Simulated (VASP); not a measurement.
Crystal: MgO.

```xyz
2
Lattice="2.8940 0.0000 0.0000 -1.4470 2.5062 0.0000 0.0000 0.0000 2.7601" Properties=species:S:1:pos:R:3 pbc="T T T"
Mg    0.0000    0.0000    0.0000
O     0.0000    1.6708    1.3800
```

This cell differs from its parent crystal: strain -0.015 along x and y, +0.030 along z.

Base run:

* Program: VASP 6.6.1
* Functional: LDA
* Potentials or basis: VASP PAW LDA potentials, release 64 (Mg_sv, O)
* Cutoff: 600 eV
* k mesh: 9 × 9 × 8
* Occupations: gaussian, width 0.05 eV
* Spin: no spin polarisation

Its results: band gap on the k mesh 2.77 eV, indirect (least direct gap 3.20 eV); pressure -10.0 GPa.

Question: The run is repeated on the same cell with these changes: potentials or basis from VASP PAW LDA potentials, release 64 (Mg_sv, O) to VASP PAW LDA potentials, release 64 (Mg, O); cutoff from 600 eV to 520 eV; further incar settings from ALGO = Normal; EDIFF = 1e-06; NBANDS = 15 to ALGO = Normal; EDIFF = 1e-07; NBANDS = 11; valence electrons from 16 to 8. What comes out?

Answer: Band gap on the k mesh 2.75 eV, indirect (least direct gap 3.17 eV); pressure -11.6 GPa.

Caveats: the cutoff is under 1.25 times the usual one of these potentials, so pressure, stress and relaxed cells hold a basis-set (Pulay) error (some runs).

A k mesh can miss the band edges.

A second look at the settings:

A setting needs another look in one of the VASP runs behind these results (MgO, LDA, 9×9×8 mesh, Mg_sv). ENCUT = 600 eV leaves little margin over the default cutoff (ENMAX) of the Mg_sv potential. An incomplete basis shows most in the stress, where it acts as a false pressure (Pulay stress), and so also in a relaxed cell. The usual choice for stresses is about 1.3 times the largest ENMAX.

So the calculation was run again with this line in the INCAR, and nothing else changed:

```
ENCUT = 650
```

|  | first run | second run |
| --- | --- | --- |
| pressure (GPa) | -10.01 | -10.33 |
| gap on the k mesh (eV) | 2.77 | 2.77 |

With the change the pressure falls by 0.32 GPa. As far as this setting goes, the second run's values are the better ones. The other settings and the input cell are as before, and weren't tested.

Both runs used VASP 6.6.1, the later one in a build with local bug fixes that don't change this comparison. The second took 5.8 s on one core of an Intel Xeon 6975P-C, on a shared host.

The runs were launched with `mpirun -np 1 vasp_std > vasp.out`.
